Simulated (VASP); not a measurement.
**CaSe: G0W0 quasiparticle levels with PBE**

CaSe:

```xyz
2
Lattice="3.6348 0.0000 0.0000 0.0000 3.6348 0.0000 0.0000 0.0000 3.6348" Properties=species:S:1:pos:R:3 pbc="T T T"
Ca    0.0000    0.0000    0.0000
Se    1.8174    1.8174    1.8174
```

```
Program                         : VASP 6.6.1
Task                            : G0W0 quasiparticle levels
Functional                      : PBE
Potentials or basis             : VASP PAW PBE potentials, release 64 (Ca_sv_GW, Se_GW)
Cutoff                          : 500 eV
k mesh                          : 4 × 4 × 4
Occupations                     : gaussian, width 0.01 eV
Spin                            : no spin polarisation
Dipole correction               : no
GW scheme                       : G0W0
GW iterations                   : 1
Cutoff of the response function : 180
Frequency points                : 48
Empty bands                     : 263
Further INCAR settings          : ALGO = EVGW0; EDIFF = 1e-08; NBANDS = 271
```

- Band gap on the k mesh, mean-field level: 0.74 eV, direct
- Quasiparticle gap: 2.10 eV
- Least direct quasiparticle gap: 2.10 eV

Mean-field levels at points of the mesh, in eV from the valence-band top:
```tsv
k point	band 6	band 7	band 8	band 9	band 10	band 11
(0.00, 0.00, 0.00)	-0.87	-0.87	-0.87	1.06	1.06	2.06
(0.50, 0.00, 0.00)	-4.92	-1.05	-1.05	1.98	4.58	4.59
(0.50, 0.50, 0.00)	-3.57	-3.57	0.00	0.74	2.90	3.13
(0.50, 0.50, 0.50)	-3.71	-3.71	-3.71	3.81	3.81	3.81
```

It took 3 min on 1 thread of Intel(R) Xeon(R) 6975P-C (Granite Rapids) (shared host), peak memory 0.64 GiB.

Caveat: the k points lie up to 0.43 Å⁻¹ apart; screening cutoff and mesh are small and nothing is extrapolated, so the quasiparticle values aren't converged. A k mesh can miss the band edges.

Follow-up:

There is a warning in the output of the VASP run above:

```
Automatic setting of frequency mesh for GW failed. Frequency mesh
properly not suitable for determining QP energies. Consider
increasing number of kpoints.
```

The frequency grid, with NOMEGA = 48 and OMEGAMAX left to VASP, is too coarse for a Kohn–Sham gap of 0.74 eV. The warning speaks of k-points, but it appears when OMEGAMAX/NOMEGA is more than about half the Kohn–Sham gap, and a denser frequency grid ends it on the same k mesh.

The run was repeated with these lines in the INCAR, all else as before:

```
NOMEGA = 96
OMEGAMAX = 30
```

The warning no longer appears. A third run, with NOMEGA = 192, tests whether that is enough.

|  | first run | second run | third run |
| --- | --- | --- | --- |
| quasiparticle gap (eV) | 2.10 | 2.02 | 2.00 |

The coarse grid made the gap 0.08 eV wider than the second run's. Refining further moves it by only 0.02 eV, so about 2.00 eV is the value to keep from these settings. The k mesh, the bands and the response cutoff are unchanged, so this says nothing about their convergence.

All runs used VASP 6.6.1, the later ones in a build with local bug fixes that don't change this comparison. The second took 5.5 min on one core of an Intel Xeon 6975P-C, on a shared host.

Launch command:

```sh
cat potpaw_PBE.64/Ca_sv_GW/POTCAR potpaw_PBE.64/Se_GW/POTCAR > POTCAR
cp INCAR.step1 INCAR
mpirun -np 1 vasp_std > vasp.out
cp INCAR.step2 INCAR
mpirun -np 1 vasp_std > vasp.out
cp INCAR.step3 INCAR
mpirun -np 1 vasp_std > vasp.out
```
